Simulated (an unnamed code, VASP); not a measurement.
# TePb in two plane-wave programs

Aim: how closely do two programs agree when they are given the same cell, functional and k mesh? Valence electrons are named where the data sets of a main pair hold unlike numbers.

Method: plane waves, with VASP 6.6.1 beside it; PBE, in the unnamed code.

**1. Starting point**

The structure is cubic, space group Fm-3m (No. 225). The conventional cell has a = 6.462 Å, b = 6.462 Å, c = 6.462 Å, α = 90.00°, β = 90.00°, γ = 90.00°. Nearest to Pb lie 6 Te at 3.23 Å. Nearest to Te lie 6 Pb at 3.23 Å. Farther neighbours and most contacts between anions are not listed.

**2. VASP: single point, PBE**

A single point takes one fixed geometry, so differences don't come from the geometry; what else differs is listed under the comparison.

Lines of VASP's logs that name or quote its potential files are left out.

The input, INCAR:

```
SYSTEM = TePb
PREC = Accurate
ENCUT = 400
EDIFF = 1E-08
NELM = 100
ISMEAR = 0
SIGMA = 0.01
LREAL = .FALSE.
ALGO = Normal
GGA = PE
NBANDS = 29
LORBIT = 11
LWAVE = .TRUE.
LCHARG = .FALSE.
KPAR = 8
```

The input, POSCAR:

```
TePb
1.0
    0.0000000000      3.2310000000      3.2310000000
    3.2310000000      0.0000000000      3.2310000000
    3.2310000000      3.2310000000      0.0000000000
Pb Te
1 1
Direct
    0.0000000000      0.0000000000      0.0000000000
    0.5000000000      0.5000000000      0.5000000000
```

The input, KPOINTS:

```
Automatic mesh
0
Gamma
6 6 6
0 0 0
```

The projector-augmented-wave data sets are Pb_sv_GW and Te_sv_GW (PBE family, release 64).

Launch:

```sh
$ mpirun -np 8 vasp_std
```

Numbers of over 12 decimals in the logs are rounded to 6 here.

Output:

```text
[banner, memory and clock lines left out]
running    8 mpi-ranks, on    1 nodes
 distrk:  each k-point on    1 cores,    8 groups
 distr:  one band on    1 cores,    1 groups

 POSCAR found type information on POSCAR PbTe
 POSCAR found :  2 types and       2 ions
|                                                                             |
|           W    W    AA    RRRRR   N    N  II  N    N   GGGG   !!!           |
|           W    W   A  A   R    R  NN   N  II  NN   N  G    G  !!!           |
|           W    W  A    A  R    R  N N  N  II  N N  N  G       !!!           |
|           W WW W  AAAAAA  RRRRR   N  N N  II  N  N N  G  GGG   !            |
|           WW  WW  A    A  R   R   N   NN  II  N   NN  G    G                |
|           W    W  A    A  R    R  N    N  II  N    N   GGGG   !!!           |
|                                                                             |
|     For optimal performance we recommend to set                             |
|       NCORE = 2 up to number-of-cores-per-socket                            |
|     NCORE specifies how many cores store one orbital (NPAR=cpu/NCORE).      |
|     This setting can greatly improve the performance of VASP for DFT.       |
|     The default, NCORE=1 might be grossly inefficient on modern             |
|     multi-core architectures or massively parallel machines. Do your [...]  |
|     Unfortunately you need to use the default for GW and RPA                |
|     calculations (for HF NCORE is supported but not extensively tested      |
|     yet).                                                                   |
|                                                                             |

 LDA part: xc-table for (Slater+PW92), standard interpolation
 POSCAR, INCAR and KPOINTS ok, starting setup
 FFT: planning ... GRIDC
 FFT: planning ... GRID_SOFT
 FFT: planning ... GRID
 WAVECAR not read
 entering main loop
       N       E                     dE             d eps       ncg     rms          rms(c)
DAV:   1     0.754937853688E+03    0.75494E+03   -0.32083E+04  1384   0.285E+03
DAV:   2     0.836356154510E+02   -0.67130E+03   -0.65308E+03  1089   0.101E+03
DAV:   3    -0.947069967320E+00   -0.84583E+02   -0.83424E+02  1261   0.359E+02
DAV:   4    -0.730195695382E+01   -0.63549E+01   -0.63451E+01  1455   0.100E+02
DAV:   5    -0.764540228620E+01   -0.34345E+00   -0.34342E+00  1391   0.215E+01    0.309E+00
DAV:   6    -0.755115765000E+01    0.94245E-01   -0.46257E-01  1702   0.842E+00    0.190E+00
DAV:   7    -0.754358772105E+01    0.75699E-02   -0.62343E-02  1382   0.211E+00    0.868E-01
DAV:   8    -0.754538283585E+01   -0.17951E-02   -0.65094E-03  1464   0.171E+00    0.159E-01
DAV:   9    -0.754559402046E+01   -0.21118E-03   -0.51995E-04  1329   0.485E-01    0.346E-02
DAV:  10    -0.754563244036E+01   -0.38420E-04   -0.68058E-05  1572   0.105E-01    0.108E-02
DAV:  11    -0.754563870581E+01   -0.62655E-05   -0.16971E-05  1265   0.458E-02    0.748E-03
DAV:  12    -0.754563865983E+01    0.45988E-07   -0.17197E-06  1537   0.155E-02    0.269E-03
DAV:  13    -0.754563888183E+01   -0.22201E-06   -0.34347E-07   892   0.418E-03    0.444E-04
DAV:  14    -0.754563895545E+01   -0.73618E-07   -0.34513E-08   988   0.249E-03    0.490E-04
DAV:  15    -0.754563896370E+01   -0.82455E-08   -0.37979E-09   689   0.129E-03
   1 F= -.75456390E+01 E0= -.75456390E+01  d E =0.000000E+00
 writing wavefunctions
```

OUTCAR, selected parts (step 2):

```text
ion  position               nearest neighbor table
   1  0.000  0.000  0.000-
   2  0.500  0.500  0.500-

  LATTYP: Found a face centered cubic cell.
 ALAT       =     6.4620000000

 Subroutine GETGRP returns: Found 48 space group operations
 (whereof 48 operations were pure point group operations)

The static configuration has the point symmetry O_h .

 Found     16 irreducible k-points:

   k-points           NKPTS =     16   k-points in BZ     NKDIM =     16   number of bands    NBANDS=     29

   dimension x,y,z NGX =    30 NGY =   30 NGZ =   30
   dimension x,y,z NGXF=    60 NGYF=   60 NGZF=   60

   ENCUT  =  400.0 eV  29.40 Ry    5.42 a.u.   7.45  7.45  7.45*2*pi/ulx,y,z

   NELECT =      46.0000    total number of electrons

 k-points in reciprocal lattice and weights: Automatic mesh
   0.00000000  0.00000000  0.00000000       0.005
   0.16666667  0.00000000  0.00000000       0.037
   0.33333333  0.00000000  0.00000000       0.037
   0.50000000  0.00000000  0.00000000       0.019
   0.16666667  0.16666667  0.00000000       0.028
   0.33333333  0.16666667  0.00000000       0.111
   0.50000000  0.16666667  0.00000000       0.111
  -0.33333333  0.16666667  0.00000000       0.111
  -0.16666667  0.16666667  0.00000000       0.056
[...]
-0.33333333  0.33333333  0.16666667       0.111
  -0.33333333  0.50000000  0.16666667       0.056

 average (electrostatic) potential at core
       1 -94.1947       2-168.0202

 E-fermi :   5.4543

 k-point     1 :       0.0000    0.0000    0.0000
  band No.  band energies     occupation
    ...
     19      -6.9260      2.00000
     20      -0.5079      2.00000
     21       3.7573      2.00000
     22       3.7573      2.00000
     23       3.7574      2.00000
     24       9.1889      0.00000
     25       9.1889      0.00000
     26       9.1889      0.00000
     27      10.9296      0.00000
     28      10.9296      0.00000
    ...

 k-point     2 :       0.1667    0.0000    0.0000
  band No.  band energies     occupation
    ...
     19      -6.6898      2.00000
     20      -1.2339      2.00000
     21       3.8290      2.00000
     22       3.8290      2.00000
     23       4.1464      2.00000
     24       8.0066      0.00000
     25       8.2514      0.00000
     26       8.2514      0.00000
     27      10.7830      0.00000
     28      11.4416      0.00000
    ...

 k-point     3 :       0.3333    0.0000    0.0000
  band No.  band energies     occupation
    ...
     19      -6.0457      2.00000
     20      -2.6272      2.00000
     21       4.0423      2.00000
     22       4.0423      2.00000
     23       4.7229      2.00000
     24       6.5657      0.00000
     25       6.9598      0.00000
     26       6.9598      0.00000
     27      11.7295      0.00000
     28      12.8161      0.00000
    ...

  Total        0.5047796      0.5047796      0.5047796      0.0000000      0.0000000     -0.0000000
  in kB       11.9886844     11.9886844     11.9886844      0.0000000      0.0000000     -0.0000000
  external PRESSURE =      11.9886844 kB  Pullay stress =       0.0000000 kB

  energy-cutoff  :      400.00
  volume of cell :       67.46
      direct lattice vectors                 reciprocal lattice vectors
     0.000000000  3.231000000  3.231000000    -0.154750851  0.154750851  0.154750851
     3.231000000  0.000000000  3.231000000     0.154750851 -0.154750851  0.154750851
     3.231000000  3.231000000  0.000000000     0.154750851  0.154750851 -0.154750851

 POSITION                                       TOTAL-FORCE (eV/Angst)
 -----------------------------------------------------------------------------------
      0.00000      0.00000      0.00000         0.000000      0.000000      0.000000
      3.23100      3.23100      3.23100        -0.000000     -0.000000     -0.000000
 -----------------------------------------------------------------------------------
    total drift:                                0.000000      0.000000      0.000000

  FREE ENERGIE OF THE ION-ELECTRON SYSTEM (eV)
  ---------------------------------------------------
  free  energy   TOTEN  =        -7.5456389637 eV

  energy  without entropy=       -7.5456389637  energy(sigma->0) =       -7.54563896

 total charge
# of ion       s       p       d       f       tot
--------------------------------------------------
    1        3.194   6.366   9.609   0.005  19.174
    2        3.091   7.377   9.891   0.001  20.360
--------------------------------------------------
tot          6.285  13.743  19.500   0.006  39.534

[... 3 further parts left out ...]
```

The gap is read on the k-mesh alone, so it is an upper bound where the band edges lie off the mesh.

**3. The unnamed code: single point, PBE**

The unnamed code runs on its default PAW (the set named soft_2) files.

The same cell, functional, mesh and smearing now go to the unnamed code, which takes its cutoff from its data sets.

The input, input.yaml:

```yaml
crystal:
  lattice:
    - [0.0, 3.231, 3.231]
    - [3.231, 0.0, 3.231]
    - [3.231, 3.231, 0.0]
  atoms:
    - { symbol: Pb, position: [0.0, 0.0, 0.0] }
    - { symbol: Te, position: [0.5, 0.5, 0.5] }
hamiltonian:
  xc: pbe
  pseudopotentials: { kind: paw }
kpoints:
  mp_grid: { grid: [6, 6, 6] }
scf:
  occupations: { method: gaussian, width: 0.01 }
  n_extra_bands: 4
output:
  forces: true
  stress: true
  eigenvalues: true
```

Launch:

```sh
$ dft run input.yaml --threads 2 --pin off --max-ram 4608MiB --backend cpu --events-out ev --progress --plain --runs-dir out
```

Output:

```text
scf.n_extra_bands = 4 over 15 filled bands (N_el = 30.0): the run solves 19 bands
Engine: dft, aarch64-unknown-linux-gnu
Pseudopotentials: kind: paw
Pseudopotential: Pb, paw, valence charge 14, recommended cutoff 420 eV (normal), Pb.paw
Pseudopotential: Te, paw, valence charge 16, recommended cutoff 420 eV (normal), Te.paw
Functional definition: PBE
  parameter kappa = 0.804
  parameter beta = 0.066725
  exchange = pbe_x(kappa = kappa, mu = beta*pi^2/3)
  correlation = pbe_c(beta = beta)
Crystal: 2 atoms, lattice volume = 67.459 Å³
Basis set: ecut = 420 eV, 1363 PW (Γ), exchange–correlation on 64×64×64 points (8 copies of the dense FFT grid, shifted against one another)
Bands: 19, of which v1, the nominal top of the filled ones, is band 15 counted from 1 (14 counted from 0)
Symmetry: 48 space group operations
Space group: Fm-3m (ITA 225), of the structure as read, at distance tolerance 4.1e-5 Å
k-points: 16 of 216
Non-local potential: Pb, projectors of the file, l = 0: 2, l = 1: 2, l = 2: 2, l = 3: 2
Non-local potential: Te, projectors of the file, l = 0: 2, l = 1: 2, l = 2: 2, l = 3: 2
PAW form: soft (Blöchl's): semilocal exchange-correlation on the pseudo side does not see the compensation charge
PAW one-centre angular grid: Pb, 590 points (default); XC on 64 Gauss nodes
PAW one-centre angular grid: Te, 590 points (default); XC on 64 Gauss nodes
Initial density: superposition of atomic densities (neutral atoms: chi_scale 0, normalization atom), corrected by the library's trained network
Initial wavefunctions: pseudopotential atomic-orbital guess
Functional: x = pbe(κ = 0.804, μ = 0.219515), c = pbe(β = 0.066725)
SCF iter   1: F=—  HF=-18887.166899 eV  |F-HF|=—  |Δ(HF+E_count)|=         —  Δρ=5.00e-4  dr2=1.55e-4  ethr=1.77e-3  ⟨swp⟩=7.1  Hψ=1644  notcnv=0
preconditioner: auto → none  [insulator: Δε(μ)=0.728 eV  Ē_g=14.736 eV  σ=0.010 eV  W_gap=1.00  n_scr=14 (ndim 8)  ℏωp=20.2 eV  f_vac=0.014  D(μ)=0.00/eV (n_scr^D=0)  ε∞_Penn≈2.9]
SCF iter   2: F=—  HF=-18887.165144 eV  |F-HF|=—  |Δ(HF+E_count)|=   1.75e-3  Δρ=3.74e-4  dr2=7.99e-5  ethr=5.17e-7  ⟨swp⟩=3.1  Hψ=899  notcnv=0
SCF iter   3: F=—  HF=-18887.165142 eV  |F-HF|=—  |Δ(HF+E_count)|=   2.01e-6  Δρ=1.84e-4  dr2=1.49e-5  ethr=2.66e-7  ⟨swp⟩=2.0  Hψ=422  notcnv=0
SCF iter   4: F=—  HF=-18887.165168 eV  |F-HF|=—  |Δ(HF+E_count)|=   2.59e-5  Δρ=6.43e-5  dr2=3.07e-6  ethr=4.97e-8  ⟨swp⟩=2.0  Hψ=558  notcnv=0
SCF iter   5: F=—  HF=-18887.165167 eV  |F-HF|=—  |Δ(HF+E_count)|=   1.55e-6  Δρ=3.11e-5  dr2=7.92e-7  ethr=1.02e-8  ⟨swp⟩=2.0  Hψ=539  notcnv=0
SCF iter   6: F=-18887.165166 eV  HF=-18887.165166 eV  |F-HF|=1.11e-7  |Δ(HF+E_count)|=   2.58e-7  Δρ=1.11e-5  dr2=9.23e-8  ethr=3.33e-10  ⟨swp⟩=3.9  Hψ=1416  notcnv=0
SCF 1 converged in 6 iterations: F = -18887.165166 eV  dr2 = 9.23e-8
  greatest PAW one-centre occupation: 0.998 electrons in one spin orbital (limit 2), on the Te atom at site 1 (counted from 0), in its partial waves of l = 2
SCF converged after 6 iterations
Free energy (F): -18887.165166 eV
Harris-Foulkes:  -18887.165166 eV  (|F-HF|=1.11e-7)
Internal energy: -18887.165166 eV  (E = F + TS)
E sigma→0 (E₀):  -18887.165166 eV
Fermi energy:    9.070647 eV
--- Per-component energies (eV) ---
  E_band       = -316.500966
  E_kinetic    = 468.379709
  E_local      = -2385.424253  (includes V_loc(G=0)·N_el)
  E_nonlocal   = 39.818810
  E_hartree    = 1255.099959
  E_xc         = -345.575513
  E_vxc        = -237.128208  (∫ρ·V_xc dr)
  E_paw        = -15066.544567  (= ΣΔE_a)
  E_vpaw       = -712.328045  (= ΣTr[D̂ρ^β])
  E_aug_tail   = -0.000145  (compensation charges beyond the density's cutoff)
  E_ewald      = -2852.919164
  E_smearing   = -0.000000  (= −TS)
  E_closure    = 0.000000  (closes the sum)
  Σ components = -18887.165166   (vs F -18887.165166, Δ=0.00e0)
--- Forces (eV/Å), atoms counted from 1 ---
  atom   1  Pb    -0.00000000     0.00000000    -0.00000000
  atom   2  Te     0.00000000    -0.00000000     0.00000000
  max |Σ_I F_I| component: 4.18e-29 eV/Å
--- Stress (GPa, compression-positive) ---
        2.142236       0.000000       0.000000
       -0.000000       2.142236      -0.000000
       -0.000000      -0.000000       2.142236
  P = ⅓ Tr σ = 2.1422 GPa (21.422 kbar)
--- Band table (eV; the first three rows and the last of 16) ---
  k-point 0: bands = [... 11 lower, 3.1122, 7.3511, 7.3511, 7.3511, 12.7788, 12.7788, 12.7788, 14.5195]
  k-point 1: bands = [... 11 lower, 2.3820, 7.4227, 7.4227, 7.7438, 11.6013, 11.8433, 11.8433, 14.3704]
  k-point 2: bands = [... 11 lower, 0.9847, 7.6361, 7.6361, 8.3238, 10.1635, 10.5540, 10.5540, 15.3162]
  k-point 15: bands = [... 11 lower, 0.8884, 4.5360, 5.3554, 7.4439, 11.5005, 13.0305, 14.6907, 14.7421]
```

Wall time 1 s (2 threads of Arm Neoverse V2, shared host); peak memory 0.32 GiB; 1.6 s of CPU time.

The run ends at a pressure of 2.14 GPa.

**4. Differences**

Known differences besides the potentials themselves: the data sets hold 30 valence electrons in the unnamed code (on its default PAW (the set named soft_2) files) and 46 in VASP; the cutoff is 420 eV in the unnamed code and 400 eV in VASP; VASP leaves aspherical gradient terms in its spheres out (LASPH is not set), the unnamed code keeps them. Total energies have different zeros and are not compared.

The two programs side by side:

```csv
quantity,unnamed code,VASP,difference
gap on the k mesh (eV),0.730,0.733,-0.002
```

Not compared: the pressure (VASP's GW data sets at this cutoff don't carry it). A gap on the mesh is an upper bound, since the band edges may lie between its points; neither run holds spin-orbit coupling, which can move the band edges of a compound of Pb.

**5. Summary of results**

| Quantity | Value |
| --- | --- |
| difference in gap on the k mesh (single point, PBE) | -0.0025 eV |

What this shows: The difference in gap on the k mesh is -0.0025 eV (single point, PBE), within the 0.08 eV picked in this series as the mark of a large difference. The data sets hold unlike numbers of valence electrons (30 in the unnamed code and 46 in VASP), so part of the differences may come from the potentials. Such differences can come from data sets, numerical settings and the points named under the comparisons, not from the functional's error against experiment.

[Lines on the potential files, build, host, timing and source positions are cut from VASP's logs without a mark.]

[Logs are printed without paths, hosts, clocks, repeated set-up lines and the standing remarks that a program may print on its own settings, such as how far it seeks lower states.]

[Hosts, paths, dates, database ids (printed as entryN), source tags and the programs' standing remarks are cut or masked in the printed files.]

[VASP runs that did not converge can be left out without a line of their own.]
